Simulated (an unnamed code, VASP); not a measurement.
# Eu3Si: VASP beside the unnamed code

Contents of INCAR:

```
SYSTEM = Eu3Si
  PREC = Accurate
  ENCUT = 520
  EDIFF = 1E-6
  ISMEAR = 0
  SIGMA = 0.05
  LREAL = .False.
  LASPH = .True.
  NELM = 150
  ALGO = Normal
  ISIF = 2
  LWAVE = .False.
  LCHARG = .False.
  ISPIN = 2
  MAGMOM = 7 7 7 0
  LORBIT = 11
  LMAXMIX = 6
  LDAU = .True.
  LDAUTYPE = 2
  LDAUL = 3 -1
  LDAUU = 6 0
  LDAUJ = 0 0
  LDAUPRINT = 1
  GGA = PE
  NBANDS = 40
```

The input KPOINTS:

```
regular mesh
0
Gamma
  8 8 8
  0 0 0
```

File POSCAR:

```
Eu3Si
1.0
    4.8379082843      0.0000000000      0.0000000000
    0.0000000000      4.8379082843      0.0000000000
    0.0000000000      0.0000000000      4.8379082843
Eu Si
3 1
Direct
    0.0000000000      0.5000000000      0.5000000000
    0.5000000000      0.5000000000      0.0000000000
    0.5000000000      0.0000000000      0.5000000000
    0.0000000000      0.0000000000      0.0000000000
```

Input for the unnamed code:

```yaml
crystal:
  lattice:
    - [4.8379082843, 0.0, 0.0]
    - [0.0, 4.8379082843, 0.0]
    - [0.0, 0.0, 4.8379082843]
  atoms:
    - { symbol: Eu, position: [0.0, 0.5, 0.5], spin: 7.0 }
    - { symbol: Eu, position: [0.5, 0.5, 0.0], spin: 7.0 }
    - { symbol: Eu, position: [0.5, 0.0, 0.5], spin: 7.0 }
    - { symbol: Si, position: [0.0, 0.0, 0.0] }
basis:
  ecutwfc: 420
  ecutrho_ratio: 4
kpoints:
  mp_grid: { grid: [8, 8, 8] }
hamiltonian:
  xc: pbe
  hubbard: { sites: [{ species: Eu, l: f, u_eff: 6.0 }], double_counting: fll }
scf:
  occupations: { method: gaussian, width: 0.05 }
output:
  forces: true
  stress: true
magnetization:
  spin_polarized: true
```

Alike in both runs: task single point; functional PBE; k mesh 8 × 8 × 8; occupations gaussian, width 0.05 eV; collinear spin; Hubbard terms Eu f U = 6.0 eV.

|  | VASP | unnamed code |
| --- | --- | --- |
| version | VASP 6.6.1 | unnamed code |
| potentials or method | VASP PAW PBE potentials, release 64 (Eu, Si), cutoff 520 eV | scalar-relativistic, plane waves, PAW |
| valence electrons in the cell | 55 | 55 |

The unnamed code gave:

* gap on the k mesh at the Fermi level (eV): none
* pressure (GPa): 3.1
* net moment per atom (μB): 5.47
* size of the moment on the site where the two differ most (μB): 7.10

Q: What did VASP give for the same quantities?

A: gap on the k mesh at the Fermi level (eV): none; pressure (GPa): 2.9; net moment per atom (μB): 5.47; size of the moment on the site where the two differ most (μB): 6.83.

Site moments also hang on the region over which each program counts them. The programs project onto different local orbitals, so the same U acts differently, and such runs can settle in different states. A gap of «none» marks a metal or a gap that the smearing closes. The unnamed code's warnings: filled band counts differ across k points, stability check not made.

Neither program's run includes spin-orbit coupling. Noted on VASP's run: too few bands were computed for a metal, which may touch its energy and stress.

Time and hardware:

- unnamed code: 35 s of wall time on 2 threads of an Arm Neoverse V2, started by `dft run input.yaml --threads 2 --pin off --max-ram 2662MiB --backend cpu --events-out ev --progress --plain --runs-dir out`.

Each run was timed once on a host shared with other jobs, which can slow it. A run may also have computed things that aren't shown. The unnamed code was a development build.

Checking the settings:

The output of the VASP run above holds a warning:

```
Your highest band is occupied at some k-points! Unless you are
performing a calculation for an insulator or semiconductor, without
unoccupied bands, you have included TOO FEW BANDS!! Please increase
the parameter NBANDS in file INCAR to ensure that the highest band
is unoccupied at all k-points. It is always recommended to include
a few unoccupied bands to accelerate the convergence of
molecular-dynamics runs (even for insulators or semiconductors),
since the presence of unoccupied bands improves wavefunction
prediction and helps to suppress 'band-crossings'.
```

With 40 bands the highest one wasn't always empty. A run without an empty band can't tell whether further states should be occupied, and if they should, its results are off.

So the calculation was run again with this line in the INCAR, all else as before:

```
NBANDS = 56
```

The warning no longer appears.

|  | first run | second run |
| --- | --- | --- |
| pressure (GPa) | 2.93 | 2.97 |
| size of the cell's net moment (μB) | 21.86 | 21.86 |

Here the values hardly move, which could only be known by checking.

Both runs used VASP 6.6.1, the later one in a build with local bug fixes.
